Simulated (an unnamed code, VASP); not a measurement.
# Ge2H in two plane-wave programs, part 2 of 2

Wanted: the spread between two codes on one cell, functional and k mesh. The cell is taken from a series of runs on this material, whose earlier steps may have relaxed, scaled, displaced or heated it; both programs get it as it stands.

VASP 6.6.1 and the unnamed code, in part a development build.

So far: The structure; VASP: G0W0 gap, PBEsol.

In doubt: GW ran without a cut-off Coulomb interaction for the vacuum, so the values of those runs are not to be relied on.

### 3. The unnamed code: G0W0 gap, PBEsol

Level of this step: the unnamed code beside VASP: G0W0 on Kohn-Sham DFT, plane waves, PBEsol (unnamed code).

The unnamed code runs on its PAW soft_1 files.

The same cell, functional and mesh now go to the unnamed code, which takes its cutoff from its data sets.

The input, input.yaml:

```yaml
crystal:
  lattice:
    - [4.000810168, 0.0, 0.0]
    - [-2.000405084, 3.4648032412, 0.0]
    - [0.0, 0.0, 15.1]
  atoms:
    - { symbol: Ge, position: [0.3333333333, 0.6666666667, 0.3676353771] }
    - { symbol: Ge, position: [0.0, 0.0, 0.4193522062] }
    - { symbol: Ge, position: [0.0, 0.0, 0.5806477938] }
    - { symbol: Ge, position: [0.6666666667, 0.3333333333, 0.6323646229] }
    - { symbol: H, position: [0.3333333333, 0.6666666667, 0.2648763197] }
    - { symbol: H, position: [0.6666666667, 0.3333333333, 0.7351236803] }
  periodic: [true, true, true]
kpoints:
  mp_grid: { grid: [6, 6, 1] }
hamiltonian:
  xc: pbesol
  pseudopotentials: { kind: paw, paw: { folder: soft_1 }, xc_functional: pbe }
scf:
  occupations: { method: fixed }
gw:
  n_empty_bands: 601
  ecut_chi: 117
  qp_bands: [v2, c2]
  qp_kpoints: band_edges
  screening: { model: contour_deformation }
```

Started as:

```console
> dft run input.yaml --threads 4 --pin off --max-ram 17510MiB --backend cpu --events-out ev --progress --plain --runs-dir out
```

Numbers of over 12 decimals in the logs are rounded to 6 here.

Output:

```text
Engine: dft (development build), aarch64-unknown-linux-gnu
Pseudopotentials: kind: paw
Pseudopotential: Ge, paw, valence charge 14, recommended cutoff 420 eV (normal), soft_1/Ge.paw
Pseudopotential: H, paw, valence charge 1, recommended cutoff 420 eV (normal), soft_1/H.paw
Functional definition: PBEsol
  exchange = pbesol_x
  correlation = pbesol_c
davidson cushion auto → on  (no smearing: the cushion is to keep the highest requested band from converging to the state above it; pin scf.eigensolver.cushion to override)
Crystal: 6 atoms, lattice volume = 209.317 Å³
Basis set: ecut = 420 eV, 4119 PW (Γ)
Bands: 35, of which v1, the nominal top of the filled ones, is band 29 counted from 1 (28 counted from 0)
Symmetry: 12 space group operations
Space group: P-3m1 (ITA 164), of the structure as read, at distance tolerance 5.9e-5 Å
k-points: 7 of 36
Non-local potential: Ge, projectors of the file, l = 0: 2, l = 1: 2, l = 2: 3, l = 3: 1
Non-local potential: H, projectors of the file, l = 0: 2, l = 1: 1
PAW form: soft (Blöchl's): semilocal exchange-correlation on the pseudo side does not see the compensation charge
PAW frozen core: Ge, regenerated for the run's functional, and the local potential with it (the file was generated under x = pbe(κ = 0.804, μ = 0.219515), c = pbe(β = 0.066725))
PAW one-centre angular grid: Ge, 590 points (default); XC on 64 Gauss nodes
PAW one-centre angular grid: H, 110 points (default); XC on 64 Gauss nodes
Initial density: superposition of atomic densities (neutral atoms: chi_scale 0, normalization atom)
Initial wavefunctions: pseudopotential atomic-orbital guess
Functional: x = pbesol(κ = 0.804, μ = 0.123457), c = pbesol(β = 0.046)
iter 1 solved again at ethr=3.54e-3 eV; its pass at ethr=1.00e-1 eV (dr2=2.05e0 eV) is discarded
SCF iter   1: F=—  HF=-17045.274840 eV  |F-HF|=—  |Δ(HF+E_count)|=         —  Δρ=3.46e-2  dr2=2.12e0  ethr=3.54e-3  ⟨swp⟩=4.9  Hψ=1328  notcnv=0
PPCG with updated residuals makes no iteration of this SCF: the run types basis.precision: f64, or is of a kind whose eigensolves stay in double precision
preconditioner: auto → Resta (q_TF=auto, 2.203 Å⁻¹)  ε∞=1.8  [insulator: Δε(μ)=0.804 eV  Ē_g=21.936 eV  n_scr=52 (ndim 8)  ℏωp=19.5 eV  f_vac=0.454  ε∞_Penn≈1.8  vacuum switching on, ρ_ref=3.5e-2 e/Å³]
SCF iter   2: F=—  HF=-17044.830381 eV  |F-HF|=—  |Δ(HF+E_count)|=   4.44e-1  Δρ=1.71e-2  dr2=5.49e-1  ethr=3.54e-3  ⟨swp⟩=2.7  Hψ=547  notcnv=0
iter 3 solved again at ethr=8.31e-5 eV; its pass at ethr=9.47e-4 eV (dr2=4.82e-2 eV) is discarded
SCF iter   3: F=—  HF=-17044.715259 eV  |F-HF|=—  |Δ(HF+E_count)|=   1.15e-1  Δρ=2.24e-3  dr2=4.87e-2  ethr=8.31e-5  ⟨swp⟩=2.4  Hψ=1215  notcnv=0  defer=1
SCF iter   4: F=—  HF=-17044.703890 eV  |F-HF|=—  |Δ(HF+E_count)|=   1.14e-2  Δρ=1.24e-3  dr2=2.34e-3  ethr=8.31e-5  ⟨swp⟩=3.7  Hψ=602  notcnv=0  defer=1
SCF iter   5: F=—  HF=-17044.704526 eV  |F-HF|=—  |Δ(HF+E_count)|=   6.36e-4  Δρ=4.28e-4  dr2=3.18e-4  ethr=4.03e-6  ⟨swp⟩=4.1  Hψ=794  notcnv=0  defer=1
SCF iter   6: F=—  HF=-17044.704529 eV  |F-HF|=—  |Δ(HF+E_count)|=   2.26e-6  Δρ=9.48e-5  dr2=2.07e-5  ethr=5.49e-7  ⟨swp⟩=3.9  Hψ=774  notcnv=0
SCF iter   7: F=—  HF=-17044.704530 eV  |F-HF|=—  |Δ(HF+E_count)|=   1.81e-6  Δρ=2.75e-5  dr2=9.42e-7  ethr=3.57e-8  ⟨swp⟩=3.4  Hψ=741  notcnv=0  defer=3
SCF iter   8: F=-17044.704531 eV  HF=-17044.704531 eV  |F-HF|=2.72e-9  |Δ(HF+E_count)|=   7.08e-7  Δρ=6.16e-6  dr2=5.78e-8  ethr=1.62e-9  ⟨swp⟩=4.1  Hψ=803  notcnv=0
SCF 1 converged in 8 iterations: F = -17044.704531 eV  dr2 = 5.78e-8
  greatest PAW one-centre occupation: 0.998 electrons in one spin orbital (limit 2), on the Ge atom at site 3 (counted from 0), in its partial waves of l = 2
NSCF: frozen V_eff on 1 k-points
NSCF: frozen V_eff on 1 k-points
[...]
G₀W₀ screening: q 1/7
[... further progress lines ...]
SCF converged after 8 iterations
Free energy (F): -17044.704531 eV
Harris-Foulkes:  -17044.704531 eV  (|F-HF|=2.72e-9)
Internal energy: -17044.704531 eV  (E = F + TS)
E sigma→0 (E₀):  -17044.704531 eV
Fermi energy:    1.079143 eV
--- Per-component energies (eV) ---
  E_band       = -1003.031206
  E_kinetic    = 396.962982
  E_local      = -28152.793689  (includes V_loc(G=0)·N_el)
  E_nonlocal   = 881.567012
  E_hartree    = 13663.347677
  E_xc         = -300.380838
  E_vxc        = -281.516088  (∫ρ·V_xc dr)
  E_paw        = -7893.922952  (= ΣΔE_a)
  E_vpaw       = -1173.936673  (= ΣTr[D̂ρ^β])
  E_aug_tail   = -0.001741  (compensation charges beyond the density's cutoff)
  E_ewald      = 4356.845266
  E_core_change = 3.671751  (= ΣΔE_core)
  E_smearing   = -0.000000  (= −TS)
  E_closure    = -0.000000  (closes the sum)
  Σ components = -17044.704531   (vs F -17044.704531, Δ=0.00e0)
--- Band table (eV; the first three rows and the last of 7) ---
  k-point 0: bands = [... 25 lower, 0.3401, 0.3401, 1.0791, 1.0791, 1.7899, 2.1390, 4.3285, 4.5692, ... 2 higher]
  k-point 1: bands = [... 25 lower, -0.9993, -0.5133, -0.2360, 0.5991, 3.1527, 3.1599, 4.3355, 4.8592, ... 2 higher]
  k-point 2: bands = [... 25 lower, -2.2573, -0.9962, -0.8492, -0.1194, 2.5737, 2.8122, 4.0834, 5.1245, ... 2 higher]
  k-point 6: bands = [... 25 lower, -3.0265, -2.0785, -2.0785, -1.1786, 4.1423, 4.2164, 4.2164, 6.6413, ... 2 higher]
fft plans: ranked — 6 lengths (probe disabled); 5 noted on the structural route
--- G₀W₀: contour deformation, n_omega = 16, frequency_scale = 25.0000 eV, 36 q-points, 601 empty bands' worth ---
  ε⁻¹(q→0, 0) head = 0.134973
  undamped window: 0.5686 to 2.1545 eV across q-mesh
  static-remainder magnitude (band-truncation diagnostic): 0.0000 eV
  bands read: the sum over 630 bands ends inside a degenerate multiplet in 1 slot, whose members it reads at an even weight; the widest, k=6: bands 630 to 631 (counted from 1) at 1/2 each
  gw.qp_kpoints: band_edges: 4 of 7 stored k-points solved, in 1 pass; an edge of the gap read off the rows below is read off those points alone
    valence top: of the k-points left out ik 4 came nearest to being solved in a further pass, in band 29 (counted from 1, as in the quasiparticle table): it holds the edge there only if its correction is more favourable than any solved in that band by at least 1.490 eV; those differ by 0.000 eV
    conduction bottom: of the k-points left out ik 5 came nearest to being solved in a further pass, in band 30 (counted from 1, as in the quasiparticle table): it holds the edge there only if its correction is more favourable than any solved in that band by at least 1.773 eV; those differ by 0.133 eV
    ik  band        ε_KS         Σx   Σc(E_QP)       V_xc       Z   E_QP_lin       E_QP  E_QP is
     0    28      1.0791   -15.3218     0.5986   -14.2450  0.7341     0.5895     0.6010  root
     0    29      1.0791   -15.3218     0.5986   -14.2450  0.7341     0.5895     0.6010  root
     0    30      1.7899   -10.2208    -3.4004   -13.9500  0.7410     2.1235     2.1187  root
     0    31  beyond_window: the residue of the level at 1.7899 eV is asked at E = 2.3586 eV, beyond the undamped window of 0.5686 eV
     1    28  beyond_window: the residue of the level at 0.5991 eV is asked at E = -0.2360 eV, beyond the undamped window of 0.5686 eV
     1    29  beyond_window: the residue of the level at 1.0791 eV is asked at E = 0.1264 eV, beyond the undamped window of 0.9527 eV
     1    30  beyond_window: the residue of the level at 1.7899 eV is asked at E = 3.1527 eV, beyond the undamped window of 0.9527 eV
     1    31  beyond_window: the residue of the level at 1.7899 eV is asked at E = 3.1599 eV, beyond the undamped window of 0.9527 eV
     2    28  beyond_window: the residue of the level at -0.1194 eV is asked at E = -0.8492 eV, beyond the undamped window of 0.5686 eV
     2    29  beyond_window: the residue of the level at 1.0791 eV is asked at E = -0.1194 eV, beyond the undamped window of 1.1957 eV
     2    30      2.5737    -7.6849    -3.5605   -11.4463  0.7416     2.7763     2.7746  root
     2    31  beyond_window: the residue of the level at 1.7899 eV is asked at E = 2.9856 eV, beyond the undamped window of 1.1957 eV
     3    28  beyond_window: the residue of the level at -0.4043 eV is asked at E = -1.1144 eV, beyond the undamped window of 0.5686 eV
     3    29  beyond_window: the residue of the level at 1.0791 eV is asked at E = -0.4043 eV, beyond the undamped window of 1.1027 eV
     3    30      2.4575    -7.6773    -3.5884   -11.4611  0.7421     2.6545     2.6530  root
     3    31  beyond_window: the residue of the level at 1.7899 eV is asked at E = 2.8926 eV, beyond the undamped window of 1.1027 eV
```

It took 6.3 min on 4 threads of Arm Neoverse V2, shared host; peak memory 5 GiB.

### 4. Differences

Known differences besides the potentials themselves: fixed occupations in the unnamed code, narrow Gaussian smearing in VASP; the cutoff is 420 eV in the unnamed code and 400 eV in VASP; the unnamed code makes its cores anew for this functional, VASP keeps those of its PBE data sets; VASP leaves aspherical gradient terms in its spheres out (LASPH is not set), the unnamed code keeps them; the unnamed code integrates over frequency by contour deformation, VASP on a grid of NOMEGA points; the unnamed code's G0W0 levels solve the quasiparticle equation, VASP's are linearised. Total energies have different zeros and are not compared.

The two programs side by side:

```tsv
quantity	unnamed code	VASP	difference
G0W0 gap on the mesh (eV)	1.52	1.68	-0.16
Kohn-Sham gap under it (eV)	0.71	0.73	-0.01
```

Where the cell holds vacuum, a pressure given here is an average over it and none of the material.

### 5. Summary of results

```
difference in G0W0 gap on the mesh (G0W0 gap, PBEsol) : -0.16 eV
```

In words: The difference in G0W0 gap on the mesh is -0.16 eV (G0W0 gap, PBEsol). What causes the difference of the G0W0 gap, PBEsol pair stays open here. Such differences can come from data sets, numerical settings and the points named under the comparisons, not from the functional's error against experiment.

### Going back to the frequency grid

The main run discussed here is shown in an earlier part, not in this one.

VASP gave no warning about it, but the frequency grid of VASP's G0W0 run is coarse. With NOMEGA = 64 and the range left to VASP, the grid reaches 155 eV, and near 10 eV its points lie 0.36 eV apart. Unless CSHIFT is set, fewer frequencies also mean a wider broadening of the response, and a wide broadening shifts the quasiparticle levels.

The rerun takes more frequencies, sets the end of the grid's dense part (OMEGAMAX), and fixes CSHIFT so that grid and broadening can be tested one at a time. After a fresh ground state and empty bands, the GW step runs with these changes:

```diff
-NOMEGA = 64
+NOMEGA = 384
+MAXMEM = 1400
+OMEGAMAX = 30
+CSHIFT = 0.2
```

MAXMEM only caps each rank's memory. Started by `mpirun -np 30 vasp_std`, it gives these band edges in OUTCAR:

```text
 k-point   1 :       0.0000    0.0000    0.0000
  band No.  KS-energies  QP-energies   sigma(KS)   V_xc(KS)     V^pw_x(r,r')   Z            occupation Imag(sigma)
    ...
     29      -1.3687      -1.8551     -12.5079     -11.8782     -12.9565       0.7723       2.0000      -0.0001
     30      -0.6430      -0.2139     -10.5184     -11.0731      -7.3196       0.7734       0.0000      -0.0531
```

All runs of the test:

| run | NOMEGA | OMEGAMAX (eV) | CSHIFT (eV) | spacing near 10 eV (eV) | gap (eV) |
| --- | --- | --- | --- | --- | --- |
| first run | 64 | default | default | 0.36 | 1.677 |
| the same again | 64 | default | default | 0.36 | 1.677 |
| test | 192 | 30 | 0.4 | 0.29 | 1.679 |
| test | 192 | 30 | 0.2 | 0.29 | 1.640 |
| rerun | 384 | 30 | 0.2 | 0.14 | 1.641 |
| test | 384 | 30 | 0.1 | 0.14 | 1.632 |

Doubling the grid from 192 to 384 points moves the gap by 1 meV. Halving the broadening from 0.4 to 0.2 eV moves it by 39 meV, and halving it again by 9 meV. The rerun is thus converged in the frequency integration to about 0.02 eV. The first run was on 1 × NVIDIA H100 80GB HBM3 (shared with other runs) with 1 MPI rank × 3 threads of AMD EPYC 7R13 (Zen 3), shared host. The new runs used another build of VASP 6.6.1, on 30 MPI ranks of AMD EPYC (Zen 3) in a virtual machine, shared host.

The quasiparticle gap on this mesh is 1.64 eV, not 1.68 eV: the first grid put it 0.04 eV (2 %) too high. The GW correction to the starting gap is +0.92 eV in place of +0.95 eV. Any other number that rests on VASP's first quasiparticle levels is still that of the coarse grid. Convergence in the bands, the response cutoff and the k mesh is a separate matter, which this test doesn't settle.

Beside the unnamed code, whose run is unchanged:

| quantity (eV) | unnamed code | VASP, first | VASP, rerun | difference, first | difference, rerun |
| --- | --- | --- | --- | --- | --- |
| G0W0 gap | 1.52 | 1.68 | 1.64 | -0.16 | -0.12 |

The two programs' G0W0 gaps were 0.16 eV apart, and now are 0.12 eV apart. Part of the first difference came from VASP's frequency grid.

[Lines on the potential files, build, host, timing and source positions are cut from VASP's logs without a mark.]

[Logs are printed without paths, hosts, clocks, repeated set-up lines and the standing remarks that a program may print on its own settings, such as how far it seeks lower states.]

[Hosts, paths, dates, database ids (printed as entryN), source tags and the programs' standing remarks are cut or masked in the printed files.]

[VASP runs that did not converge can be left out without a line of their own.]
